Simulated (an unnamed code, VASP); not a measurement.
# Te2W: VASP beside the unnamed code, part 2 of 2

Aim: how closely do two programs agree when they are given the same cell, functional and k mesh? The cell is taken from a series of runs on this material, whose earlier steps may have relaxed, scaled, displaced or heated it; both programs get it as it stands.

VASP 6.6.1 and the unnamed code.

So far: Starting point; VASP: zone-centre phonons, LDA.

**3. The unnamed code: zone-centre phonons, LDA**

Level of this step: the unnamed code beside VASP: Kohn-Sham DFT, plane waves, LDA (unnamed code).

The unnamed code runs on its PAW soft_1 files.

The same cell, functional (in two slightly different forms), mesh and smearing now go to the unnamed code, which takes its cutoff from its data sets.

input.yaml reads:

```yaml
crystal:
  lattice:
    - [3.5851051492, 0.0, 0.0]
    - [-1.7925525746, 3.1047921344, 0.0]
    - [0.0, 0.0, 30.424]
  atoms:
    - { symbol: W, position: [0.0, 0.0, 0.328687878] }
    - { symbol: Te, position: [0.3333333333, 0.6666666667, 0.3867477134] }
    - { symbol: Te, position: [0.6666666667, 0.3333333333, 0.2706280426] }
  periodic: [true, true, false]
kpoints:
  mp_grid: { grid: [15, 15, 1] }
hamiltonian:
  xc: lda
  pseudopotentials: { kind: paw, paw: { folder: soft_1 }, xc_functional: pbe }
scf:
  occupations: { method: methfessel_paxton, width: 0.2 }
output:
  eigenvalues: true
phonons:
  method: dfpt
```

Command:

```bash
> dft run input.yaml --threads 4 --pin off --max-ram 16384MiB --backend cpu --events-out ev --progress --plain --runs-dir out
```

Numbers of over 12 decimals in the logs are rounded to 6 here.

What it wrote:

```text
Warning: crystal.symmetry: narrowed to the stabiliser of the run's FFT grids — unitary ops 12 → 6. A phonons.method: dfpt run fills in the rows of the dynamical matrix that it does not solve by its symmetry operations, which is exact only for operations that map its FFT grids onto themselves: filled in by any other, the frequencies could depend on the order in which like atoms are typed, or, by more than the grids' own error, on where the crystal sits among the grids' points. Excluded: 6 operations. The run can therefore solve more perturbations, solve them on more k-points, or both, and cost more. [rest of the remark cut]
Engine: dft, aarch64-unknown-linux-gnu
Pseudopotentials: kind: paw
Pseudopotential: W, paw, valence charge 14, recommended cutoff 420 eV (normal), soft_1/W.paw
Pseudopotential: Te, paw, valence charge 16, recommended cutoff 420 eV (normal), soft_1/Te.paw
Functional definition: SPW92
  exchange = slater_x
  correlation = pw_c
Crystal: 3 atoms, lattice volume = 338.650 Å³
Basis set: ecut = 420 eV, 6467 PW (Γ), exchange–correlation on 48×48×432 points (8 copies of the dense FFT grid, shifted against one another)
Bands: 28, of which v1, the nominal top of the filled ones, is band 23 counted from 1 (22 counted from 0)
Symmetry: 12 space group operations
k-points: 64 of 225 (irreducible under 2 space group operations, time reversal used)
Non-local potential: W, projectors of the file, l = 0: 3, l = 1: 2, l = 2: 2, l = 3: 1
Non-local potential: Te, projectors of the file, l = 0: 2, l = 1: 2, l = 2: 2, l = 3: 1
PAW form: soft (Blöchl's): semilocal exchange-correlation on the pseudo side does not see the compensation charge
PAW frozen core: W, regenerated for the run's functional, and the local potential with it (the file was generated under x = pbe(κ = 0.804, μ = 0.219515), c = pbe(β = 0.066725))
PAW frozen core: Te, regenerated for the run's functional, and the local potential with it (the file was generated under x = pbe(κ = 0.804, μ = 0.219515), c = pbe(β = 0.066725))
PAW one-centre angular grid: W, 590 points (default); XC on 64 Gauss nodes
PAW one-centre angular grid: Te, 590 points (default); XC on 64 Gauss nodes
Initial density: superposition of atomic densities (neutral atoms: chi_scale 0, normalization atom)
Initial wavefunctions: pseudopotential atomic-orbital guess
Functional: x = slater, c = lda
SCF iter   1: F=—  HF=-23785.159932 eV  |F-HF|=—  |Δ(HF+E_count)|=         —  Δρ=1.38e-2  dr2=2.47e0  ethr=3.10e-3  ⟨swp⟩=14.6  Hψ=13668  notcnv=0
preconditioner: auto → LDOS  [insulator: Δε(μ)=0.370 eV  Ē_g=7.577 eV  σ=0.200 eV  W_gap=0.83  n_scr=18 (ndim 8)  ℏωp=8.6 eV  f_vac=0.743  D(μ)=0.42/eV (n_scr^D=4)  ε∞_Penn≈2.3  β→1.0]
SCF iter   2: F=—  HF=-23786.466483 eV  |F-HF|=—  |Δ(HF+E_count)|=    1.31e0  S|Δr|=    0.00e0  Δρ=2.60e-2  dr2=1.39e1  ethr=3.10e-3  ⟨swp⟩=5.2  Hψ=5065  notcnv=0  recentre
SCF iter   3: F=—  HF=-23784.739150 eV  |F-HF|=—  |Δ(HF+E_count)|=    1.73e0  S|Δr|=    0.00e0  Δρ=5.35e-3  dr2=2.91e-1  ethr=3.10e-3  ⟨swp⟩=5.4  Hψ=5720  notcnv=0  defer=13
SCF iter   4: F=—  HF=-23784.685366 eV  |F-HF|=—  |Δ(HF+E_count)|=   5.38e-2  S|Δr|=    0.00e0  Δρ=7.21e-4  dr2=3.55e-3  ethr=6.33e-4  ⟨swp⟩=3.1  Hψ=3328  notcnv=0  defer=12
SCF iter   5: F=—  HF=-23784.684180 eV  |F-HF|=—  |Δ(HF+E_count)|=   1.19e-3  S|Δr|=    0.00e0  Δρ=2.63e-4  dr2=3.57e-4  ethr=7.73e-6  ⟨swp⟩=4.0  Hψ=4270  notcnv=0  defer=12
SCF iter   6: F=—  HF=-23784.684167 eV  |F-HF|=—  |Δ(HF+E_count)|=   1.31e-5  S|Δr|=    0.00e0  Δρ=1.07e-4  dr2=5.32e-5  ethr=7.75e-7  ⟨swp⟩=3.8  Hψ=4258  notcnv=0  defer=12
SCF iter   7: F=—  HF=-23784.684150 eV  |F-HF|=—  |Δ(HF+E_count)|=   1.70e-5  S|Δr|=    0.00e0  Δρ=2.50e-5  dr2=1.24e-6  ethr=1.16e-7  ⟨swp⟩=3.0  Hψ=3677  notcnv=0  defer=12
SCF iter   8: F=—  HF=-23784.684237 eV  |F-HF|=—  |Δ(HF+E_count)|=   8.76e-5  S|Δr|=    0.00e0  Δρ=3.00e-6  dr2=2.23e-8  ethr=2.69e-9  ⟨swp⟩=4.0  Hψ=4347  notcnv=0  defer=12
SCF iter   9: F=—  HF=-23784.684237 eV  |F-HF|=—  |Δ(HF+E_count)|=   1.60e-7  S|Δr|=    0.00e0  Δρ=7.92e-7  dr2=1.45e-9  ethr=4.85e-11  ⟨swp⟩=3.4  Hψ=3988  notcnv=0  defer=12
SCF iter  10: F=—  HF=-23784.684237 eV  |F-HF|=—  |Δ(HF+E_count)|=   5.32e-9  S|Δr|=    0.00e0  Δρ=1.87e-7  dr2=1.94e-10  ethr=3.15e-12  ⟨swp⟩=3.9  Hψ=4272  notcnv=0  defer=12
SCF iter  11: F=-23784.684237 eV  HF=-23784.684237 eV  |F-HF|=1.46e-11  |Δ(HF+E_count)|=   5.11e-9  S|Δr|=    0.00e0  Δρ=1.85e-8  dr2=1.27e-12  ethr=1.00e-12  ⟨swp⟩=17.0  Hψ=16385  notcnv=0
SCF 1 converged in 11 iterations: F = -23784.684237 eV  dr2 = 1.27e-12
  greatest PAW one-centre occupation: 0.999 electrons in one spin orbital (limit 2), on the W atom at site 0 (counted from 0), in its partial waves of l = 0
DFPT response loops at Γ: preconditioner auto → none (partly filled bands, converged f_vac=0.747); β = 0.50; Broyden in place of MSR1
SCF converged after 11 iterations
Stability not checked: this state was not tested for a lower state beside it, because cold or Methfessel-Paxton smearing, or corrected tetrahedra, fill the levels in a way that the test cannot read (fill_not_monotonic; see scf.lower_state_search)
Free energy (F): -23784.684237 eV
Harris-Foulkes:  -23784.684237 eV  (|F-HF|=1.46e-11)
Internal energy: -23784.688293 eV  (E = F + TS)
E sigma→0 (E₀):  -23784.685251 eV
Entropy (-TS):   0.004055 eV (1.352 meV/atom)
Fermi energy:    -4.223855 eV
--- Per-component energies (eV) ---
  E_band       = -1418.449794
  E_kinetic    = 770.347396
  E_local      = -103689.625059  (includes V_loc(G=0)·N_el)
  E_nonlocal   = 125.085524
  E_hartree    = 51389.333986
  E_xc         = -509.155771
  E_vxc        = -435.859262  (∫ρ·V_xc dr)
  E_paw        = -17363.909332  (= ΣΔE_a)
  E_vpaw       = -967.066604  (= ΣTr[D̂ρ^β])
  E_aug_tail   = 0.000282  (compensation charges beyond the density's cutoff)
  E_ewald      = 45491.594148
  E_core_change = 1.640534  (= ΣΔE_core)
  E_smearing   = 0.004055  (= −TS)
  E_closure    = -0.000000  (closes the sum)
  Σ components = -23784.684237   (vs F -23784.684237, Δ=0.00e0)
--- Band table (eV; the first three rows and the last of 64) ---
  k-point 0: bands = [... 19 lower, -6.9686, -5.3430, -5.1853, -5.1853, -3.5494, -3.5494, -0.8807, -0.6723, ... 1 higher]
  k-point 1: bands = [... 19 lower, -6.7047, -5.4821, -5.3185, -5.2925, -3.6980, -3.4527, -1.1366 (-1.1366°), -0.7759, ... 1 higher]
  k-point 2: bands = [... 19 lower, -6.5418, -6.0902, -5.5914, -5.3536, -3.8511, -3.2967, -1.8734, -0.9770, ... 1 higher]
  k-point 63: bands = [... 19 lower, -8.0785, -7.8614, -6.9214, -4.5811, -4.1081, -3.3243, -2.7095, -0.8826, ... 1 higher]
  ° read free of the cell's end (the report's vacuum.weakly_bound_levels)
--- Phonons (Γ-DFPT): 6 representative perturbations + reference, on 64 of 225 k-points (Σ response iterations 24) ---
  ASR residual: 4.075e-5 → 0.000e0 eV/Å²; symmetrization residual: 2.809e-5 eV/Å²
  The last average, over the group as it would stand without the narrowing to the FFT grids, took up to 2.057e-6 eV/Å² of the zone centre's force constants
  ASR residual per site (eV/Å²): 4.07e-5 3.65e-5 4.00e-5
  Γ frequencies (cm⁻¹): 0.00 0.00 0.00 119.83 119.83 140.15 140.15 159.15 218.11
  non-analytic LO–TO correction: not included (Born effective charges unavailable; polar crystals: no LO–TO splitting at Γ)
```

Elapsed: 94 s, on 4 threads of Arm Neoverse V2, shared host; peak memory 2 GiB.

Reading the cycles: dr2 is the Hartree energy of the density residual (eV), the measure of convergence; HF is the Harris–Foulkes estimate of the energy, which meets the free energy F at convergence.

**4. Differences**

Known differences besides the potentials themselves: the two LDA forms differ slightly; the unnamed code cuts the interaction across the vacuum, VASP repeats the sheet with a dipole correction (LDIPOL); the data sets hold 46 valence electrons in the unnamed code (on its PAW soft_1 files) and 18 in VASP; the cutoff is 420 eV in the unnamed code and 600 eV in VASP; VASP's log shows a relativistic correction to its local exchange, the unnamed code's none. Total energies have different zeros and are not compared.

Compared:

```
                              quantity  unnamed  VASP  difference
frequency 1 of the sorted lists (cm⁻¹)     0.0  -25.2       +25.2
```

That frequency is where the two lists differ most. Here are all the zone-centre modes by rising frequency (cm⁻¹; imaginary ones negative). Three are rigid translations and should lie at zero:

```
program                                                      modes
 unnamed   0.0, 0.0, 0.0, 119.8, 119.8, 140.2, 140.2, 159.2, 218.1
   VASP  -25.2, 0.0, 0.0, 119.8, 119.8, 139.1, 139.1, 160.5, 223.8
```

Not compared: the zone-centre modes one by one (VASP has an acoustic mode far from zero). Where the cell holds vacuum, a pressure given here is an average over it and none of the material.

**5. Summary of results**

```json
{"difference in frequency 1 of the sorted lists (zone-centre phonons, LDA)": "25 cm⁻¹"}
```

The difference in frequency 1 of the sorted lists is 25 cm⁻¹ (zone-centre phonons, LDA). The data sets hold unlike numbers of valence electrons (46 in the unnamed code and 18 in VASP), so part of the differences may come from the potentials. What causes the difference of the zone-centre phonons, LDA pair stays open here. How closely two codes agree says nothing of how well the functional describes the real material.

**Going back: the dipole correction in a response run**

The run discussed here is from an earlier part, so its input isn't shown above.

The input of VASP's phonon run of Te2W at LDA combines linear response (IBRION = 8) with the dipole correction (LDIPOL). VASP doesn't warn of that, but in this version the combination can spoil the modes that move atoms along the normal. The modes show it: a free slab can be moved in any direction at no cost, so three of them must be zero, yet only two lie within 10 cm⁻¹ of zero.

The rerun leaves the dipole correction out. Changes to INCAR:

```diff
-LDIPOL = .TRUE.
-IDIPOL = 3
-DIPOL = 0.5 0.5 0.329
-LVHAR = .TRUE.
-KPAR = 2
+KPAR = 4
```

KPAR shares the k points among the ranks. Before and after:

| run | LDIPOL |
| --- | --- |
| first run | on |
| rerun | off |
| finite displacements | on |

The modes in cm⁻¹, with imaginary ones negative and each column sorted, so that a row need not be the same vibration throughout:

| no. | first run | rerun | finite displacements | unnamed code, unchanged |
| --- | --- | --- | --- | --- |
| 1 | -25.2 | -0.1 | 0.0 | 0.0 |
| 2 | 0.0 | 0.0 | 0.0 | 0.0 |
| 3 | 0.0 | 0.0 | 0.0 | 0.0 |
| 4 | 119.8 | 119.8 | 119.8 | 119.8 |
| 5 | 119.8 | 119.8 | 119.8 | 119.8 |
| 6 | 139.1 | 139.1 | 139.2 | 140.2 |
| 7 | 139.1 | 139.1 | 139.2 | 140.2 |
| 8 | 160.5 | 160.4 | 160.3 | 159.2 |
| 9 | 223.8 | 217.9 | 217.9 | 218.1 |

Finite displacements (IBRION = 6) are an independent check, and do work with the dipole correction. Row by row, the rerun and that check differ by at most 0.1 cm⁻¹. The first run was on 2 MPI ranks of Intel Xeon Platinum 8488C (Sapphire Rapids), shared host. The new runs used another build of VASP 6.6.1, on 4 MPI ranks of AMD EPYC (Zen 4) in a virtual machine, shared host.

Row by row, the first run and the rerun differ most at no. 1 (-25.2 against -0.1 cm⁻¹) and no. 9 (223.8 against 217.9 cm⁻¹). Row by row, the rerun and the unnamed code differ by at most 1.3 cm⁻¹. The new values replace the first ones. The other numbers above are still those of the first settings.

[Lines on the potential files, build, host, timing and source positions are cut from VASP's logs without a mark.]

[Logs are printed without paths, hosts, clocks, repeated set-up lines and the standing remarks that a program may print on its own settings, such as how far it seeks lower states.]

[Hosts, paths, dates, database ids (printed as entryN), source tags and the programs' standing remarks are cut or masked in the printed files.]

[VASP runs that did not converge can be left out without a line of their own.]
